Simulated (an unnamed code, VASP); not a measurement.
## SnTeSe in two plane-wave programs

Wanted: the spread between two codes on one cell, functional and k mesh. The cell is taken from a series of runs on this material, whose earlier steps may have relaxed, scaled, displaced or heated it; both programs get it as it stands.

Program: the unnamed code. Level of theory: plane waves, with VASP 6.6.1 beside it; PBE. Results are calculated unless marked as measured.

## 1. Starting point

The cell holds 3 atoms: 1 Sn, 1 Se and 1 Te. Its edges and angles: a = 3.993 Å, b = 4.053 Å, c = 30.000 Å, α = 90.0°, β = 90.0°, γ = 119.5°. Vacuum lies along c.

## 2. VASP: zone-centre phonons, PBE

Second derivatives magnify differences that forces hide, and they need a tight electronic threshold.

Lines of VASP's logs that name or quote its potential files are left out.

File INCAR:

```
SYSTEM = SnTeSe
PREC = Accurate
ENCUT = 500
EDIFF = 1E-08
NELM = 120
ISMEAR = 1
SIGMA = 0.2
LREAL = .FALSE.
ALGO = Normal
GGA = PE
NBANDS = 19
LORBIT = 11
LWAVE = .FALSE.
LCHARG = .FALSE.
ISIF = 2
LDIPOL = .TRUE.
IDIPOL = 3
DIPOL = 0.5 0.5 0.332
LVHAR = .TRUE.
IBRION = 8
LASPH = .TRUE.
GGA_COMPAT = .FALSE.
NELMDL = -8
KPAR = 2
```

File POSCAR:

```
SnTeSe
1.0
    3.9926122787      0.0000000000      0.0000000000
   -1.9963061393      3.5268577340      0.0000000000
    0.0000000000      0.0000000000     30.0000000000
Sn Se Te
1 1 1
Direct
    0.9986612829      0.9973225658      0.3351623644
    0.3326703762      0.6653407525      0.3868838517
    0.6686683408      0.3373366817      0.2746204504
```

File KPOINTS:

```
Automatic mesh
0
Gamma
12 12 1
0 0 0
```

Potentials, in the order of the species: Sn_d, Se and Te (PBE family, release 64).

Run with:

```sh
> mpirun -np 2 vasp_std
```

Numbers of over 12 decimals in the logs are rounded to 6 here.

The program printed:

```text
[banner, memory and clock lines left out]
running    2 mpi-ranks, on    1 nodes
 distrk:  each k-point on    1 cores,    2 groups
 distr:  one band on    1 cores,    1 groups

 POSCAR found type information on POSCAR SnSeTe
 POSCAR found :  3 types and       3 ions
 LDA part: xc-table for (Slater+PW92), standard interpolation
 POSCAR, INCAR and KPOINTS ok, starting setup
 FFT: planning ... GRIDC
 FFT: planning ... GRID_SOFT
 FFT: planning ... GRID
 WAVECAR not read
 entering main loop
       N       E                     dE             d eps       ncg     rms          rms(c)
DAV:   1     0.165261777300E+03    0.16526E+03   -0.99523E+03  1978   0.965E+02
DAV:   2     0.686005807491E+01   -0.15840E+03   -0.15516E+03  2220   0.208E+02
DAV:   3    -0.106682170463E+02   -0.17528E+02   -0.17461E+02  2108   0.803E+01
DAV:   4    -0.111889655937E+02   -0.52075E+00   -0.51949E+00  2276   0.165E+01
DAV:   5    -0.112014513319E+02   -0.12486E-01   -0.12485E-01  2431   0.239E+00
DAV:   6    -0.112015979721E+02   -0.14664E-03   -0.14664E-03  2336   0.236E-01
DAV:   7    -0.112016034657E+02   -0.54936E-05   -0.54937E-05  2494   0.407E-02
DAV:   8    -0.112016035583E+02   -0.92581E-07   -0.92219E-07  2407   0.527E-03    0.562E+00
DAV:   9    -0.110163789082E+02    0.18522E+00   -0.64862E-01  2135   0.634E+00    0.341E+00
DAV:  10    -0.110179415714E+02   -0.15627E-02   -0.38669E-01  1843   0.345E+00    0.962E-01
DAV:  11    -0.110062611974E+02    0.11680E-01   -0.13474E-01  1931   0.171E+00    0.334E-01
DAV:  12    -0.110051271720E+02    0.11340E-02   -0.73858E-03  1958   0.678E-01    0.217E-01
DAV:  13    -0.110051791618E+02   -0.51990E-04   -0.28038E-03  2004   0.231E-01    0.952E-02
DAV:  14    -0.110051453723E+02    0.33790E-04   -0.10658E-03  2119   0.158E-01    0.372E-02
[...]
DAV:  24    -0.110053548254E+02   -0.17934E-05   -0.24954E-08  1848   0.586E-04    0.416E-04
DAV:  25    -0.110053560066E+02   -0.11812E-05   -0.23007E-08  1756   0.570E-04    0.322E-04
DAV:  26    -0.110053563304E+02   -0.32382E-06   -0.66497E-10  1795   0.208E-04    0.143E-04
DAV:  27    -0.110053567253E+02   -0.39482E-06   -0.17203E-09  1479   0.149E-04    0.920E-05
DAV:  28    -0.110053568982E+02   -0.17296E-06   -0.23124E-10  1815   0.122E-04    0.888E-05
DAV:  29    -0.110053569430E+02   -0.44794E-07    0.10031E-09  1772   0.654E-05    0.379E-05
DAV:  30    -0.110053569694E+02   -0.26424E-07    0.11441E-09  1678   0.460E-05    0.275E-05
DAV:  31    -0.110053569745E+02   -0.50600E-08    0.12723E-09  1486   0.233E-05
   1 F= -.11005357E+02 E0= -.11005178E+02  d E =-.537120E-03
 Linear response reoptimize wavefunctions to high precision
DAV:   1    -0.110053569768E+02   -0.23429E-08    0.12735E-09  1717   0.164E-05
DAV:   2    -0.110053569768E+02    0.56389E-10    0.12705E-09  1196   0.630E-06
DAV:   3    -0.110053569768E+02   -0.25466E-10    0.12815E-09  1120   0.348E-06
 Linear response DOF=           9
 Linear response progress:
  Degree of freedom:   1/  9
       N       E                     dE             d eps       ncg     rms          rms(c)
RMM:   1    -0.209957762587E+00   -0.20996E+00    0.61654E-01  3328   0.125E+01
RMM:   2    -0.215379273986E+00   -0.54215E-02   -0.14435E-02  5101   0.865E-01    0.775E-02
RMM:   3    -0.215289510384E+00    0.89764E-04   -0.12293E-03  5568   0.241E-01    0.406E-02
RMM:   4    -0.215074657198E+00    0.21485E-03   -0.12223E-04  5747   0.774E-02    0.199E-02
RMM:   5    -0.214957677867E+00    0.11698E-03   -0.20866E-05  5524   0.326E-02    0.514E-03
RMM:   6    -0.214957415189E+00    0.26268E-06   -0.26304E-06  6221   0.125E-02    0.271E-03
RMM:   7    -0.214966092876E+00   -0.86777E-05   -0.43129E-07  6025   0.490E-03    0.273E-04
RMM:   8    -0.214965737063E+00    0.35581E-06   -0.10486E-07  6326   0.196E-03    0.266E-04
RMM:   9    -0.214967195728E+00   -0.14587E-05    0.24394E-08  6085   0.858E-04    0.292E-05
RMM:  10    -0.214967451861E+00   -0.25613E-06    0.50439E-08  6519   0.395E-04    0.280E-05
RMM:  11    -0.214967401545E+00    0.50316E-07    0.22599E-08  6322   0.189E-04    0.117E-05
RMM:  12    -0.214967357298E+00    0.44247E-07    0.20140E-08  6277   0.101E-04    0.469E-06
[...]
RMM:  10    -0.801188859026E-01    0.12831E-06    0.16855E-07  5612   0.792E-05    0.874E-06
RMM:  11    -0.801189164519E-01   -0.30549E-07    0.56736E-09  6376   0.268E-05    0.589E-06
RMM:  12    -0.801189517171E-01   -0.35265E-07    0.22366E-08  5598   0.110E-05    0.222E-06
RMM:  13    -0.801189551843E-01   -0.34672E-08    0.11362E-08  5780   0.383E-06    0.791E-07
 first order change of Fermi-energy  -0.29823E-03
 force on displaced ion       2 direction 1 :  -2.198  -0.003   0.000
 Linear response progress:
  Degree of freedom:   5/  9
       N       E                     dE             d eps       ncg     rms          rms(c)
RMM:   1    -0.806067882808E-01   -0.80607E-01    0.83947E-02  3735   0.135E+00
RMM:   2    -0.799515464141E-01    0.65524E-03   -0.27028E-03  2781   0.260E-01    0.837E-02
RMM:   3    -0.801334122347E-01   -0.18187E-03   -0.18788E-04  3144   0.759E-02    0.438E-02
RMM:   4    -0.803978856907E-01   -0.26447E-03   -0.55937E-05  3170   0.424E-02    0.735E-03
RMM:   5    -0.804186916398E-01   -0.20806E-04   -0.50283E-06  3421   0.134E-02    0.403E-03
[...]
RMM:   9    -0.103663543010E+00   -0.52292E-04   -0.18284E-06  3044   0.375E-03    0.120E-03
RMM:  10    -0.103676219645E+00   -0.12677E-04   -0.56832E-07  3170   0.177E-03    0.494E-04
RMM:  11    -0.103690745682E+00   -0.14526E-04   -0.72385E-07  2974   0.192E-03    0.342E-04
RMM:  12    -0.103690421476E+00    0.32421E-06   -0.60224E-08  3464   0.649E-04    0.202E-04
RMM:  13    -0.103690863889E+00   -0.44241E-06   -0.26286E-07  3099   0.926E-04    0.133E-04
RMM:  14    -0.103690104046E+00    0.75984E-06   -0.46369E-07  3557   0.222E-04    0.574E-05
[...]
RMM:  18    -0.103687404434E+00    0.57083E-07    0.91641E-10  3423   0.353E-05    0.802E-06
RMM:  19    -0.103687349740E+00    0.54694E-07   -0.15628E-08  3296   0.216E-05    0.382E-06
RMM:  20    -0.103687415738E+00   -0.65998E-07    0.78875E-09  3184   0.990E-06    0.140E-06
RMM:  21    -0.103687508136E+00   -0.92398E-07    0.34353E-09  3050   0.776E-06    0.179E-06
RMM:  22    -0.103687600210E+00   -0.92074E-07    0.20055E-09  3046   0.453E-06    0.942E-07
RMM:  23    -0.103687656191E+00   -0.55981E-07   -0.32439E-10  2896   0.315E-06    0.957E-07
RMM:  24    -0.103687668149E+00   -0.11958E-07   -0.69607E-10  2186   0.225E-06    0.430E-07
RMM:  25    -0.103687672378E+00   -0.42293E-08    0.42671E-10  1964   0.172E-06    0.897E-08
 first order change of Fermi-energy  -0.52554E+00
 force on displaced ion       2 direction 3 :   0.000   0.168  -8.209
 Linear response progress:
  Degree of freedom:   7/  9
       N       E                     dE             d eps       ncg     rms          rms(c)
RMM:   1    -0.437496597991E-01   -0.43750E-01    0.31180E-02  6323   0.881E-01
RMM:   2    -0.435287720450E-01    0.22089E-03   -0.20049E-03  4991   0.233E-01    0.602E-02
RMM:   3    -0.436502258734E-01   -0.12145E-03   -0.13929E-04  5472   0.688E-02    0.408E-02
RMM:   4    -0.437766410373E-01   -0.12642E-03   -0.20132E-05  5569   0.278E-02    0.131E-02
RMM:   5    -0.438317474926E-01   -0.55106E-04   -0.24185E-06  5830   0.104E-02    0.293E-03
RMM:   6    -0.438326791628E-01   -0.93167E-06    0.74286E-08  5609   0.366E-03    0.468E-04
RMM:   7    -0.438343049764E-01   -0.16258E-05    0.10437E-07  5886   0.100E-03    0.227E-04
RMM:   8    -0.438349335207E-01   -0.62854E-06    0.16307E-07  5635   0.362E-04    0.433E-05
RMM:   9    -0.438349817174E-01   -0.48197E-07    0.13168E-07  6337   0.114E-04    0.218E-05
RMM:  10    -0.438349589494E-01    0.22768E-07   -0.37602E-08  5912   0.389E-05    0.103E-05
RMM:  11    -0.438349586178E-01    0.33157E-09   -0.54964E-08  5424   0.205E-05    0.354E-06
 first order change of Fermi-energy   0.12010E-04
 force on displaced ion       3 direction 1 :  -1.709   0.001  -0.001
 Linear response progress:
  Degree of freedom:   8/  9
       N       E                     dE             d eps       ncg     rms          rms(c)
RMM:   1    -0.441697577142E-01   -0.44170E-01    0.32621E-02  3666   0.893E-01
RMM:   2    -0.439122482163E-01    0.25751E-03   -0.20913E-03  2917   0.233E-01    0.626E-02
RMM:   3    -0.440256297245E-01   -0.11338E-03   -0.13752E-04  3202   0.685E-02    0.417E-02
RMM:   4    -0.441541673546E-01   -0.12854E-03   -0.20688E-05  3228   0.284E-02    0.123E-02
RMM:   5    -0.442038077155E-01   -0.49640E-04   -0.23680E-06  3366   0.101E-02    0.317E-03
RMM:   6    -0.442038353273E-01   -0.27612E-07   -0.21768E-07  3232   0.319E-03    0.170E-03
RMM:   7    -0.442053586387E-01   -0.15233E-05   -0.72709E-08  3245   0.185E-03    0.367E-04
RMM:   8    -0.442065753007E-01   -0.12167E-05   -0.11549E-08  3378   0.548E-04    0.155E-04
RMM:   9    -0.442071345887E-01   -0.55929E-06   -0.13690E-08  3313   0.248E-04    0.314E-05
RMM:  10    -0.442071430085E-01   -0.84198E-08    0.15302E-07  3474   0.829E-05    0.152E-05
RMM:  11    -0.442071322071E-01    0.10801E-07   -0.40223E-08  3458   0.375E-05    0.551E-06
RMM:  12    -0.442071712834E-01   -0.39076E-07   -0.36749E-08  3539   0.189E-05    0.361E-06
RMM:  13    -0.442071754564E-01   -0.41730E-08    0.10639E-09  3430   0.140E-05    0.231E-06
 first order change of Fermi-energy   0.95933E-01
 force on displaced ion       3 direction 2 :  -0.000  -1.990  -0.089
 Linear response progress:
  Degree of freedom:   9/  9
       N       E                     dE             d eps       ncg     rms          rms(c)
RMM:   1    -0.798702239155E-01   -0.79870E-01    0.42993E-02  3701   0.135E+00
RMM:   2    -0.707160642728E-01    0.91542E-02   -0.79251E-03  3279   0.421E-01    0.186E-01
RMM:   3    -0.699338217654E-01    0.78224E-03   -0.52182E-03  3223   0.268E-01    0.153E-01
RMM:   4    -0.683390930174E-01    0.15947E-02   -0.60667E-04  2934   0.111E-01    0.571E-02
RMM:   5    -0.683536959789E-01   -0.14603E-04   -0.13503E-04  3151   0.508E-02    0.241E-02
RMM:   6    -0.684206395811E-01   -0.66944E-04   -0.11453E-05  3364   0.172E-02    0.133E-02
RMM:   7    -0.685187789412E-01   -0.98139E-04   -0.61038E-06  3047   0.105E-02    0.242E-03
RMM:   8    -0.685341204746E-01   -0.15342E-04   -0.11619E-06  3439   0.436E-03    0.165E-03
RMM:   9    -0.685822796765E-01   -0.48159E-04   -0.14262E-06  3078   0.346E-03    0.832E-04
RMM:  10    -0.685979457815E-01   -0.15666E-04   -0.50610E-07  3211   0.166E-03    0.575E-04
RMM:  11    -0.686119413131E-01   -0.13996E-04   -0.98547E-07  2989   0.201E-03    0.256E-04
RMM:  12    -0.686125788921E-01   -0.63758E-06    0.48597E-08  3427   0.653E-04    0.201E-04
RMM:  13    -0.686128881222E-01   -0.30923E-06   -0.61573E-07  3055   0.891E-04    0.845E-05
RMM:  14    -0.686121843072E-01    0.70381E-06    0.33999E-07  3494   0.310E-04    0.596E-05
[...]
RMM:  18    -0.686096543424E-01    0.12696E-06   -0.16656E-08  3318   0.405E-05    0.622E-06
RMM:  19    -0.686095398953E-01    0.11445E-06    0.29977E-08  3297   0.260E-05    0.237E-06
RMM:  20    -0.686095819795E-01   -0.42084E-07    0.38423E-09  3347   0.763E-06    0.137E-06
RMM:  21    -0.686096689175E-01   -0.86938E-07    0.94202E-09  2963   0.890E-06    0.131E-06
RMM:  22    -0.686097156979E-01   -0.46780E-07   -0.47756E-10  3043   0.360E-06    0.972E-07
RMM:  23    -0.686097952322E-01   -0.79534E-07    0.12524E-09  2954   0.371E-06    0.312E-07
RMM:  24    -0.686098115138E-01   -0.16282E-07    0.33657E-09  2007   0.176E-06    0.195E-07
RMM:  25    -0.686098210387E-01   -0.95249E-08    0.79680E-10  2184   0.179E-06    0.113E-07
 first order change of Fermi-energy  -0.12614E+01
 force on displaced ion       3 direction 3 :  -0.000  -0.097  -6.211
 Linear response finished
```

Hardware: 2 MPI ranks of AMD EPYC 9R45 (Zen 5), shared host.

From OUTCAR (step 2):

```text
ion  position               nearest neighbor table
   1  0.999  0.997  0.335-   2 2.79   2 2.79   2 2.82   3 2.95   3 2.95   3 2.95
   2  0.333  0.665  0.387-   1 2.79   1 2.79   1 2.82
   3  0.669  0.337  0.275-   1 2.95   1 2.95   1 2.95

  LATTYP: Found a base centered orthorhombic cell.
 ALAT       =     3.9926122787
 B/A-ratio  =     1.7666918237
 C/A-ratio  =     7.5138776084

 Subroutine GETGRP returns: Found  2 space group operations
 (whereof  2 operations were pure point group operations)

The static configuration has the point symmetry C_1h.

 Found     43 irreducible k-points:

   k-points           NKPTS =     43   k-points in BZ     NKDIM =     43   number of bands    NBANDS=     19

   dimension x,y,z NGX =    30 NGY =   30 NGZ =  224
   dimension x,y,z NGXF=    60 NGYF=   60 NGZF=  448

   ENCUT  =  500.0 eV  36.75 Ry    6.06 a.u.   7.28  7.39 54.70*2*pi/ulx,y,z

   NELECT =      26.0000    total number of electrons

 k-points in reciprocal lattice and weights: Automatic mesh
   0.00000000  0.00000000  0.00000000       0.007
   0.08333333  0.00000000  0.00000000       0.028
   0.16666667  0.00000000  0.00000000       0.028
   0.25000000  0.00000000  0.00000000       0.028
   0.33333333  0.00000000  0.00000000       0.028
   0.41666667  0.00000000  0.00000000       0.028
   0.50000000  0.00000000  0.00000000       0.014
   0.00000000  0.08333333  0.00000000       0.014
   0.08333333  0.08333333  0.00000000       0.028
[...]
0.16666667  0.41666667  0.00000000       0.014
   0.00000000  0.50000000  0.00000000       0.007

 dipolmoment           0.000000      0.000000      0.029135 electrons x Angstroem

 average (electrostatic) potential at core
       1-110.3688       2 -61.1469       3 -97.0365

  Total       -0.3235557     -0.6195054      0.0275106     -0.0000000     -0.0007608     -0.0000000
  in kB       -1.2271379     -2.3495753      0.1043383     -0.0000000     -0.0028855     -0.0000000
  external PRESSURE =      -1.1574583 kB  Pullay stress =       0.0000000 kB

  energy-cutoff  :      500.00
  volume of cell :      422.44
      direct lattice vectors                 reciprocal lattice vectors
     3.992612279  0.000000000  0.000000000     0.250462587  0.141769257  0.000000000
    -1.996306139  3.526857734  0.000000000     0.000000000  0.283538514  0.000000000
     0.000000000  0.000000000 30.000000000     0.000000000  0.000000000  0.033333333

 POSITION                                       TOTAL-FORCE (eV/Angst)
 -----------------------------------------------------------------------------------
      1.99631      3.51741     10.05487        -0.000000     -0.000063     -0.003803
     -0.00000      2.34656     11.60652        -0.000000     -0.000392      0.013586
      1.99631      1.18974      8.23861         0.000000      0.000455     -0.009784
 -----------------------------------------------------------------------------------
    total drift:                                0.000000     -0.000091     -0.000491

 Eigenvectors and eigenvalues of the dynamical matrix
 ----------------------------------------------------

   1 f  =    5.993840 THz    37.660406 2PiTHz  199.932975 cm-1    24.788518 meV
             X         Y         Z           dx          dy          dz
      1.996306  3.517415 10.054871     0.000000    0.018546   -0.560829
     -0.000000  2.346562 11.606516    -0.000000   -0.028083    0.803760
      1.996306  1.189738  8.238614     0.000000    0.004562    0.195669

   2 f  =    3.821674 THz    24.012284 2PiTHz  127.477314 cm-1    15.805165 meV
             X         Y         Z           dx          dy          dz
      1.996306  3.517415 10.054871     0.000000    0.026209    0.290650
     -0.000000  2.346562 11.606516    -0.000000   -0.001507    0.412300
      1.996306  1.189738  8.238614    -0.000000   -0.024855   -0.862684

   3 f  =    3.434105 THz    21.577117 2PiTHz  114.549406 cm-1    14.202310 meV
             X         Y         Z           dx          dy          dz
      1.996306  3.517415 10.054871    -0.723179   -0.000000    0.000000
     -0.000000  2.346562 11.606516     0.666134    0.000000    0.000000
      1.996306  1.189738  8.238614     0.182420    0.000000   -0.000000

   4 f  =    3.267001 THz    20.527173 2PiTHz  108.975425 cm-1    13.511225 meV
             X         Y         Z           dx          dy          dz
      1.996306  3.517415 10.054871     0.000000   -0.751148    0.000256
     -0.000000  2.346562 11.606516    -0.000000    0.610620    0.040283
      1.996306  1.189738  8.238614    -0.000000    0.247307   -0.011673

   5 f  =    2.399028 THz    15.073537 2PiTHz   80.022957 cm-1     9.921578 meV
             X         Y         Z           dx          dy          dz
      1.996306  3.517415 10.054871    -0.000000   -0.260243    0.005336
     -0.000000  2.346562 11.606516    -0.000000   -0.619735   -0.008700
      1.996306  1.189738  8.238614     0.000000    0.739708   -0.030495

   6 f  =    2.231395 THz    14.020266 2PiTHz   74.431313 cm-1     9.228302 meV
             X         Y         Z           dx          dy          dz
      1.996306  3.517415 10.054871     0.325492   -0.000000    0.000000
     -0.000000  2.346562 11.606516     0.561668   -0.000000   -0.000000
      1.996306  1.189738  8.238614    -0.760647    0.000000   -0.000000

   7 f/i=    0.006680 THz     0.041975 2PiTHz    0.222837 cm-1     0.027628 meV
             X         Y         Z           dx          dy          dz
      1.996306  3.517415 10.054871     0.000000   -0.605787    0.001081
     -0.000000  2.346562 11.606516     0.000000   -0.491991    0.000795
      1.996306  1.189738  8.238614     0.000000   -0.625271    0.001215

   8 f/i=    0.020312 THz     0.127625 2PiTHz    0.677543 cm-1     0.084005 meV
             X         Y         Z           dx          dy          dz
      1.996306  3.517415 10.054871     0.609153    0.000000   -0.000000
     -0.000000  2.346562 11.606516     0.490708    0.000000   -0.000000
      1.996306  1.189738  8.238614     0.623008    0.000000   -0.000000

   9 f/i=    1.281909 THz     8.054475 2PiTHz   42.759898 cm-1     5.301549 meV
             X         Y         Z           dx          dy          dz
      1.996306  3.517415 10.054871    -0.000000   -0.006475   -0.775218
     -0.000000  2.346562 11.606516     0.000000    0.015001   -0.426941
      1.996306  1.189738  8.238614    -0.000000   -0.008318   -0.465211

 ELASTIC MODULI CONTR FROM IONIC RELAXATION (kBar)
 Direction    XX          YY          ZZ          XY          YZ          ZX
 --------------------------------------------------------------------------------
 XX         -53.5260    -30.7690    -70.7272     -0.0000      7.3375      0.0000
 YY         -30.7690    -43.5476    -65.8269     -0.0000     -8.6811     -0.0000
 ZZ         -70.7272    -65.8269   -142.3403     -0.0000     -2.4372     -0.0000
 XY          -0.0000     -0.0000     -0.0000     -1.7534     -0.0000      2.2411
 YZ           7.3375     -8.6811     -2.4372     -0.0000    -23.6094     -0.0000
 ZX           0.0000     -0.0000     -0.0000      2.2411     -0.0000    -59.9694
 --------------------------------------------------------------------------------

 vacuum level on the upper side and lower side of the slab         2.364         1.989
```

Energies printed during the response cycles are not total energies of the cell.

## Going back: the dipole correction in a response run

The input of VASP's phonon run in step 2 combines linear response (IBRION = 8) with the dipole correction (LDIPOL). VASP doesn't warn of that, but in this version the combination can spoil the modes that move atoms along the normal. The modes show it: a free slab can be moved in any direction at no cost, so three of them must be zero, yet only two lie within 10 cm⁻¹ of zero.

The rerun leaves the dipole correction out. Changes to INCAR:

```diff
-LDIPOL = .TRUE.
-IDIPOL = 3
-DIPOL = 0.5 0.5 0.332
-LVHAR = .TRUE.
-KPAR = 2
+KPAR = 8
```

KPAR shares the k points among the ranks. Before and after:

| run | LDIPOL |
| --- | --- |
| first run | on |
| rerun | off |
| finite displacements | on |

The modes in cm⁻¹, with imaginary ones negative and each column sorted, so that a row need not be the same vibration throughout:

| no. | first run | rerun | finite displacements |
| --- | --- | --- | --- |
| 1 | -42.8 | -0.7 | -0.4 |
| 2 | -0.7 | -0.2 | -0.2 |
| 3 | -0.2 | -0.1 | -0.1 |
| 4 | 74.4 | 74.4 | 74.4 |
| 5 | 80.0 | 80.0 | 80.0 |
| 6 | 109.0 | 108.9 | 109.0 |
| 7 | 114.5 | 114.5 | 114.8 |
| 8 | 127.5 | 131.5 | 131.5 |
| 9 | 199.9 | 205.4 | 205.7 |

Finite displacements (IBRION = 6) are an independent check, and do work with the dipole correction. Row by row, the rerun and that check differ by at most 0.4 cm⁻¹. Differences are taken before rounding. The first run was on 2 MPI ranks of AMD EPYC 9R45 (Zen 5), shared host. The new runs used another build of VASP 6.6.1, on 8 MPI ranks of AMD EPYC (Zen 3) in a virtual machine, shared host.

Row by row, the first run and the rerun differ most at no. 1 (-42.8 against -0.7 cm⁻¹) and no. 9 (199.9 against 205.4 cm⁻¹). The new values replace the first ones. The other numbers above are still those of the first settings.

(Part 1 of 2 ends here.)

[Lines on the potential files, build, host, timing and source positions are cut from VASP's logs without a mark.]

[Logs are printed without paths, hosts, clocks, repeated set-up lines and the standing remarks that a program may print on its own settings, such as how far it seeks lower states.]

[Hosts, paths, dates, database ids (printed as entryN), source tags and the programs' standing remarks are cut or masked in the printed files.]

[VASP runs that did not converge can be left out without a line of their own.]
